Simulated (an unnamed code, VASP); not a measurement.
# Os (dimer Os chain) in two plane-wave programs

Wanted: the spread between two codes on one cell, functional and k mesh. Of the first pair: The structure shown is the start of the unnamed-code relaxation below; VASP solves that cell, so the two are compared at the walk's first step.

Program: the unnamed code. Level of theory: plane waves, with VASP 6.6.1 beside it; PBE. Results are calculated unless marked as measured.

## Step 1: Starting point

The cell holds 2 atoms: 2 Os. Cell: a = 7.500 Å, b = 7.500 Å, c = 5.472 Å, α = 90.0°, β = 90.0°, γ = 90.0°. Vacuum lies along a and b. The structure's axis is c.

## Step 2: unnamed code: relaxation, PBE

The unnamed code runs on its default PAW (the set named soft_2) files.

The two programs are compared at the cell with which this relaxation starts, whose forces are those of its first step.

Contents of input.yaml:

```yaml
crystal:
  lattice:
    - [7.5, 0.0, 0.0]
    - [0.0, 7.5, 0.0]
    - [0.0, 0.0, 5.472]
  atoms:
    - { symbol: Os, position: [0.5, 0.5, 0.0], spin: 1.5 }
    - { symbol: Os, position: [0.5, 0.5, 0.45], spin: 1.5 }
magnetization:
  spin_polarized: true
kpoints:
  mp_grid: { grid: [1, 1, 15] }
scf:
  occupations: { method: fermi_dirac, width: 0.05 }
hamiltonian:
  xc: pbe
relax:
  cell: { fix: [a, b, alpha, beta, gamma] }
  max_steps: 60
```

On the command line:

```bash
> dft run input.yaml --threads 4 --pin off --max-ram 8192MiB --backend cpu --events-out ev --progress --plain --runs-dir out
```

Some long numbers in the logs are rounded to 6 decimals here.

Output:

```text
Engine: dft, aarch64-unknown-linux-gnu
Pseudopotentials: kind: paw
Pseudopotential: Os, paw, valence charge 16, recommended cutoff 420 eV (normal), Os.paw
Functional definition: PBE
  parameter kappa = 0.804
  parameter beta = 0.066725
  exchange = pbe_x(kappa = kappa, mu = beta*pi^2/3)
  correlation = pbe_c(beta = beta)
Crystal: 2 atoms, lattice volume = 307.800 Å³
Basis set: ecut = 420 eV, 6059 PW (Γ), exchange–correlation on 108×108×80 points (8 copies of the dense FFT grid, shifted against one another)
Bands: 22, of which v1, the nominal top of the filled ones, is band 16 counted from 1 (15 counted from 0)
Symmetry: 16 space group operations
Space group: P4/mmm (ITA 123), of the structure as read, at distance tolerance 6.8e-5 Å
Magnetic group: BNS 123.339 (UNI 999), of the structure as read, at distance tolerance 6.8e-5 Å
k-points: 8 of 15
Non-local potential: Os, projectors of the file, l = 0: 3, l = 1: 2, l = 2: 2, l = 3: 1
PAW form: soft (Blöchl's): semilocal exchange-correlation on the pseudo side does not see the compensation charge
PAW one-centre angular grid: Os, 590 points (default); XC on 64 Gauss nodes
Initial density: superposition of atomic densities (neutral atoms: chi_scale 0, normalization atom)
Starting moments: Σ|m| = 3 μB on 2 of 2 sites
Initial wavefunctions: pseudopotential atomic-orbital guess
Functional: x = pbe(κ = 0.804, μ = 0.219515), c = pbe(β = 0.066725)
SCF iter   1: F=—  HF=-22756.699156 eV  |F-HF|=—  |Δ(HF+E_count)|=         —  Δρ=1.25e-2 (↑1.25e-2 ↓9.89e-3)  dr2=1.12e0  dr2_m=1.97e-1  M=3.679 μB ∫|m|=3.684 μB  β_m=0.30  ethr=3.10e-3  ⟨swp⟩=6.5  Hψ=1628  notcnv=0
Mixer restart at iter 1: flushing history
preconditioner: auto → LDOS  [metal: Δε(μ)=0.056 eV  Ē_g=3.230 eV  σ=0.050 eV  W_gap=0.27  n_scr=30 (ndim 8)  ℏωp=8.5 eV  f_vac=0.658  D(μ)=10.24/eV (n_scr^D=76)]
spin=Collinear: LDOS preconditioning applied to the charge; magnetization (m = ρ↑ − ρ↓) channel mixes plain (no charge-response kernel on spin).
SCF iter   2: F=—  HF=-22756.842153 eV  |F-HF|=—  |Δ(HF+E_count)|=   1.43e-1  Δρ=9.70e-3 (↑9.70e-3 ↓7.64e-3)  dr2=2.29e-1  dr2_m=1.64e-1  M=3.902 μB ∫|m|=3.907 μB  β_m=0.47  ethr=3.10e-3  ⟨swp⟩=2.0  Hψ=643  notcnv=0  defer=3
SCF iter   3: F=—  HF=-22757.479271 eV  |F-HF|=—  |Δ(HF+E_count)|=         —  Δρ=1.24e-2 (↑8.46e-3 ↓1.24e-2)  dr2=9.63e-2  dr2_m=2.70e-1  M=5.122 μB ∫|m|=5.131 μB  β_m=1.00  ethr=7.15e-4  ⟨swp⟩=2.3  Hψ=581  notcnv=0  defer=2
Mixer restart at iter 3: flushing history
SCF iter   4: F=—  HF=-22757.475101 eV  |F-HF|=—  |Δ(HF+E_count)|=   4.17e-3  Δρ=2.91e-3 (↑1.54e-3 ↓2.91e-3)  dr2=1.99e-2  dr2_m=1.08e-2  M=5.342 μB ∫|m|=5.374 μB  β_m=0.47  ethr=1.56e-4  ⟨swp⟩=2.8  Hψ=826  notcnv=0  defer=2
SCF iter   5: F=—  HF=-22757.488346 eV  |F-HF|=—  |Δ(HF+E_count)|=   1.32e-2  Δρ=2.45e-3 (↑1.41e-3 ↓2.45e-3)  dr2=7.93e-3  dr2_m=8.30e-3  M=5.409 μB ∫|m|=5.445 μB  β_m=0.61  ethr=6.22e-5  ⟨swp⟩=2.2  Hψ=549  notcnv=0  defer=3
SCF iter   6: F=—  HF=-22757.505278 eV  |F-HF|=—  |Δ(HF+E_count)|=   1.69e-2  Δρ=9.00e-4 (↑4.22e-4 ↓9.00e-4)  dr2=9.83e-4  dr2_m=9.95e-4  M=5.482 μB ∫|m|=5.530 μB  β_m=0.75  ethr=2.48e-5  ⟨swp⟩=2.0  Hψ=661  notcnv=0  defer=3
SCF iter   7: F=—  HF=-22757.507002 eV  |F-HF|=—  |Δ(HF+E_count)|=   1.72e-3  Δρ=1.54e-4 (↑1.36e-4 ↓1.54e-4)  dr2=2.24e-4  dr2_m=2.30e-5  M=5.506 μB ∫|m|=5.559 μB  β_m=0.69  ethr=3.07e-6  ⟨swp⟩=2.2  Hψ=666  notcnv=0  defer=3
SCF iter   8: F=—  HF=-22757.507001 eV  |F-HF|=—  |Δ(HF+E_count)|=   1.28e-6  Δρ=4.77e-5 (↑4.11e-5 ↓4.77e-5)  dr2=1.91e-5  dr2_m=3.04e-6  M=5.503 μB ∫|m|=5.556 μB  β_m=0.69  ethr=7.01e-7  ⟨swp⟩=2.1  Hψ=514  notcnv=0  defer=3
SCF iter   9: F=—  HF=-22757.506998 eV  |F-HF|=—  |Δ(HF+E_count)|=   3.32e-6  Δρ=3.03e-5 (↑1.14e-5 ↓3.03e-5)  dr2=1.40e-6  dr2_m=9.97e-7  M=5.503 μB ∫|m|=5.555 μB  β_m=0.84  ethr=5.96e-8  ⟨swp⟩=2.0  Hψ=479  notcnv=0  defer=3
SCF iter  10: F=—  HF=-22757.507001 eV  |F-HF|=—  |Δ(HF+E_count)|=   3.27e-6  Δρ=4.02e-6 (↑3.28e-6 ↓4.02e-6)  dr2=5.13e-8  dr2_m=2.57e-8  M=5.503 μB ∫|m|=5.555 μB  β_m=0.89  ethr=4.38e-9  ⟨swp⟩=2.0  Hψ=576  notcnv=0  defer=3
SCF iter  11: F=-22757.507001 eV  HF=-22757.507001 eV  |F-HF|=6.26e-10  |Δ(HF+E_count)|=   3.97e-8  Δρ=7.72e-7 (↑4.62e-7 ↓7.72e-7)  dr2=1.64e-9  dr2_m=5.21e-10  M=5.503 μB ∫|m|=5.555 μB  ethr=1.60e-10  ⟨swp⟩=2.1  Hψ=1257  notcnv=0
SCF 1 converged in 11 iterations: F = -22757.507001 eV  dr2 = 1.64e-9
  greatest PAW one-centre occupation: 1.000 electrons in one spin orbital (limit 2), on the Os atom at site 1 (counted from 0), in its partial waves of l = 0
relax step   1: F+E_penalty+E_count = -22757.50700104 eV  Δ(F+E_penalty+E_count) = +0.000e0 eV  max|allowed force component| = 2.047e0 eV/Å  Δτ_max = 0.0000 Å  P = -2.390 GPa  Ω = 307.800 Å³  fix = [a, b, alpha, beta, gamma]  reactions: a -0.167, b -0.167 GPa  (11 SCF iters, dr2 threshold 1.00e-7 eV, accepted)
[...]
relax step  11: F+E_penalty+E_count = -22759.20208879 eV  Δ(F+E_penalty+E_count) = -3.077e-3 eV  max|allowed force component| = 1.207e-2 eV/Å  Δτ_max = 0.0022 Å  P = -0.093 GPa  Ω = 252.350 Å³  energy of the carried Pulay correction = +2.131e-3 eV  fix = [a, b, alpha, beta, gamma]  reactions: a -0.145, b -0.145 GPa  (9 SCF iters, dr2 threshold 2.00e-7 eV, accepted)
[...]
relax step  12: F+E_penalty+E_count = -22759.20209150 eV  Δ(F+E_penalty+E_count) = -2.709e-6 eV  max|allowed force component| = 2.126e-3 eV/Å  Δτ_max = 0.0004 Å  P = -0.096 GPa  Ω = 252.362 Å³  energy of the carried Pulay correction = +2.131e-3 eV  fix = [a, b, alpha, beta, gamma]  reactions: a -0.145, b -0.145 GPa  (5 SCF iters, dr2 threshold 9.10e-9 eV, accepted)
[...]
relax step  13: F+E_penalty+E_count = -22759.19964640 eV  Δ(F+E_penalty+E_count) = +2.445e-3 eV  max|allowed force component| = 2.123e-3 eV/Å  Δτ_max = 0.0000 Å  P = -0.097 GPa  Ω = 252.362 Å³  fix = [a, b, alpha, beta, gamma]  reactions: a -0.144, b -0.144 GPa  stress off target by 4.52e-3 GPa on what of the cell is left free  SCF on the basis re-selected at this cell (its energy is not comparable with the rows above)  (8 SCF iters)
basis re-selected at this cell: Δ(F+E_penalty+E_count) = +2.445e-3 eV, ΔP = -0.001 GPa vs the last step (what re-selecting the basis moved, of the pressure what is left beyond the Pulay correction that the steps carried, after the strain that the cell walked since its last selection, with what the two solves' SCF thresholds leave and, on support functions, any second-order correction that the steps lacked; it is no measure of the basis error at this ecutwfc). The dense FFT grid was sized anew with the basis: this SCF ran on 54×54×30 points, the steps before it on 54×54×40, so part of this shift can come from that change (see relax.cell in the input reference). [rest of the remark cut]
SCF converged after 8 iterations
Magnetization: -0.0000 μB (16.0000 up, 16.0000 down)
Absolute magnetization: 0.0000 μB (∫|ρ↑−ρ↓|, with the PAW one-centre terms)
Spin contamination: 0.0000 ħ² per cell (⟨S²⟩ above its minimum at these occupations)
Per-site moments (μB) at R_I (Å): [(-5.112894149875717e-8, 0.925292), (-5.112894153930291e-8, 0.925292)]
Free energy (F): -22759.199646 eV
Harris-Foulkes:  -22759.199646 eV  (|F-HF|=3.64e-12)
Internal energy: -22759.158795 eV  (E = F + TS)
E sigma→0 (E₀):  -22759.179221 eV
Entropy (-TS):   -0.040852 eV (-20.426 meV/atom)
Fermi energy:    -1.917180 eV
--- Per-component energies (eV) ---
  E_band       = -979.291877
  E_kinetic    = 1122.107651
  E_local      = -8096.277702  (includes V_loc(G=0)·N_el)
  E_nonlocal   = 0.157879
  E_hartree    = 3485.486401
  E_xc         = -524.592586
  E_vxc        = -555.669468  (∫ρ·V_xc dr)
  E_paw        = -18024.715392  (= ΣΔE_a)
  E_vpaw       = -420.582929  (= ΣTr[D̂ρ^β])
  E_aug_tail   = -0.000141  (compensation charges beyond the density's cutoff)
  E_ewald      = -721.324906
  E_smearing   = -0.040852  (= −TS)
  E_closure    = -0.000000  (closes the sum)
  Σ components = -22759.199646   (vs F -22759.199646, Δ=0.00e0)
--- Forces (eV/Å), atoms counted from 1 ---
  atom   1  Os     0.00000000     0.00000000     0.00212338
  atom   2  Os    -0.00000000     0.00000000    -0.00212338
  max |Σ_I F_I| component: 6.31e-30 eV/Å
--- Stress (GPa, compression-positive) ---
       -0.143900       0.000000       0.000000
        0.000000      -0.143900       0.000000
        0.000000       0.000000      -0.004521
  P = ⅓ Tr σ = -0.0974 GPa (-0.974 kbar)
--- Relaxed structure (12 steps of the walk, 10 accepted, 1 SCFs on fresh bases) ---
  F+E_penalty+E_count = -22759.19964640 eV   max|allowed force component| = 2.123e-3 eV/Å   (the final SCF, on the basis selected at the relaxed cell)
  cell:  # Å, volume = 252.3620 Å³
    - [7.5, 0.0, 0.0]
    - [0.0, 7.5, 0.0]
    - [0.0, 0.0, 4.486435]
  atoms:
    - { symbol: Os, position: [0.5, 0.5, -0.025010] }
    - { symbol: Os, position: [0.5, 0.5, 0.475010] }
```

Elapsed: 48 s, on 4 threads of Arm Neoverse V2, shared host.

## Step 3: VASP: single point, PBE, start cell, pair 1

The same cell, functional, mesh and smearing now go to VASP, with its own data sets.

Lines of VASP's logs that name or quote its potential files are left out.

Contents of INCAR:

```
SYSTEM = Os
PREC = Accurate
ENCUT = 520
EDIFF = 1E-06
NELM = 200
ISMEAR = -1
SIGMA = 0.05
LREAL = .FALSE.
ALGO = Normal
GGA = PE
NBANDS = 15
ISPIN = 2
MAGMOM = -0 -0
LASPH = .TRUE.
LMAXMIX = 4
LORBIT = 11
LWAVE = .FALSE.
LCHARG = .FALSE.
ISIF = 2
GGA_COMPAT = .FALSE.
```

Contents of POSCAR:

```
Os
1.0
    7.5000000000      0.0000000000      0.0000000000
    0.0000000000      7.5000000000      0.0000000000
    0.0000000000      0.0000000000      5.4720000000
Os
2
Direct
    0.5000000000      0.5000000000      0.0000000000
    0.5000000000      0.5000000000      0.4500000000
```

Contents of KPOINTS:

```
Automatic mesh
0
Gamma
1 1 15
0 0 0
```

Potentials, in the order of the species: Os (PBE family, release 64).

On the command line:

```bash
> mpirun -np 1 vasp_std
```

Output:

```text
[banner, memory and clock lines left out]
running    1 mpi-ranks, on    1 nodes
 distrk:  each k-point on    1 cores,    1 groups
 distr:  one band on    1 cores,    1 groups

 POSCAR found type information on POSCAR Os
 POSCAR found :  1 types and       2 ions
 LDA part: xc-table for (Slater+PW92), standard interpolation
 POSCAR, INCAR and KPOINTS ok, starting setup
 FFT: planning ... GRIDC
 FFT: planning ... GRID_SOFT
 FFT: planning ... GRID
 WAVECAR not read
 entering main loop
       N       E                     dE             d eps       ncg     rms          rms(c)
DAV:   1     0.753410534205E+02    0.75341E+02   -0.43614E+03   480   0.721E+02
DAV:   2     0.454836764028E+00   -0.74886E+02   -0.67201E+02   891   0.130E+02
DAV:   3    -0.105682278706E+02   -0.11023E+02   -0.10418E+02   641   0.545E+01
DAV:   4    -0.108151922363E+02   -0.24696E+00   -0.23829E+00   509   0.109E+01
DAV:   5    -0.108228014064E+02   -0.76092E-02   -0.76021E-02   605   0.148E+00    0.621E+00
DAV:   6    -0.101009157051E+02    0.72189E+00   -0.23180E+00   635   0.858E+00    0.230E+00
DAV:   7    -0.100677150458E+02    0.33201E-01   -0.10984E-01   586   0.178E+00    0.107E+00
DAV:   8    -0.100634346651E+02    0.42804E-02   -0.61148E-03   480   0.471E-01    0.203E-01
DAV:   9    -0.100635539002E+02   -0.11924E-03   -0.52217E-04   480   0.139E-01    0.126E-01
DAV:  10    -0.100634165897E+02    0.13731E-03   -0.19842E-04   480   0.630E-02    0.275E-01
DAV:  11    -0.100637738574E+02   -0.35727E-03   -0.53291E-04   480   0.143E-01    0.613E-02
DAV:  12    -0.100640671338E+02   -0.29328E-03   -0.22746E-04   480   0.101E-01    0.537E-02
DAV:  13    -0.100640749424E+02   -0.78086E-05   -0.29317E-06   522   0.150E-02    0.560E-02
DAV:  14    -0.100641524165E+02   -0.77474E-04   -0.29713E-04   480   0.985E-02    0.245E-02
DAV:  15    -0.100641275570E+02    0.24860E-04   -0.63246E-05   480   0.715E-02    0.922E-03
DAV:  16    -0.100641608453E+02   -0.33288E-04   -0.13299E-05   480   0.291E-02    0.596E-03
DAV:  17    -0.100641865193E+02   -0.25674E-04   -0.15049E-05   480   0.313E-02    0.464E-03
DAV:  18    -0.100641901038E+02   -0.35845E-05   -0.83690E-06   480   0.270E-02    0.152E-03
DAV:  19    -0.100641904603E+02   -0.35644E-06   -0.45948E-06   480   0.205E-02
   1 F= -.10064190E+02 E0= -.99945661E+01  d E =-.139249E+00  mag=    -0.0000
```

## Correction: starting moments of zero

VASP's single point in step 3 has spin switched on, but MAGMOM is zero on every atom. Nothing then tells the two spins apart, so the run stays without moments even where a magnetic state lies lower. The unnamed code's run on that cell started from moments and kept them.

Below, "first run" is VASP's single point in step 3. The reruns start from two sizes of moment. Changes from the first run's INCAR to the rerun's:

```diff
-NELM = 200
+NELM = 400
-NBANDS = 15
+NBANDS = 19
-MAGMOM = -0 -0
+MAGMOM = 2*3
```

Started by `mpirun -np 1 vasp_std`, the last run ends with:

```text
DAV:  15    -0.109927224549E+02   -0.11238E-04   -0.37921E-05   635   0.313E-02    0.566E-03
DAV:  16    -0.109927277045E+02   -0.52496E-05   -0.15552E-05   617   0.225E-02    0.232E-03
DAV:  17    -0.109927285481E+02   -0.84358E-06   -0.25216E-06   647   0.117E-02
   1 F= -.10992729E+02 E0= -.10981927E+02  d E =-.216029E-01  mag=     5.5016
```

The runs side by side:

| run | MAGMOM | energy (eV) | moment of the cell (μB) | largest force (eV/Å) |
| --- | --- | --- | --- | --- |
| first run | -0 -0 | -9.9946 | 0.000 | 2.949 |
| the same again | -0 -0 | -9.9946 | 0.000 | 2.949 |
| test | 2*1.5 | -10.9819 | 5.502 | 2.129 |
| rerun | 2*3 | -10.9819 | 5.502 | 2.129 |

The first run was on 1 MPI rank of Intel Xeon Platinum 8559C (Emerald Rapids), shared host. The later ones used another build of VASP 6.6.1, on AMD EPYC (Zen 3 and Zen 4) in virtual machines on shared hosts, so their times compare only roughly.

Both starts reach the same state. The energy goes from -9.9946 to -10.9819 eV, the moment of the cell goes from 0.000 to 5.502 μB and the largest force goes from 2.949 to 2.129 eV/Å (-27.8 %). So the first pair compared a magnetic state with a non-magnetic one, and its differences don't measure the programs.

[end of part 1 of 2]

[Lines on the potential files, build, host, timing and source positions are cut from VASP's logs without a mark.]

[Logs are printed without paths, hosts, clocks, repeated set-up lines and the standing remarks that a program may print on its own settings, such as how far it seeks lower states.]

[Hosts, paths, dates, database ids (printed as entryN), source tags and the programs' standing remarks are cut or masked in the printed files.]

[VASP runs that did not converge can be left out without a line of their own.]
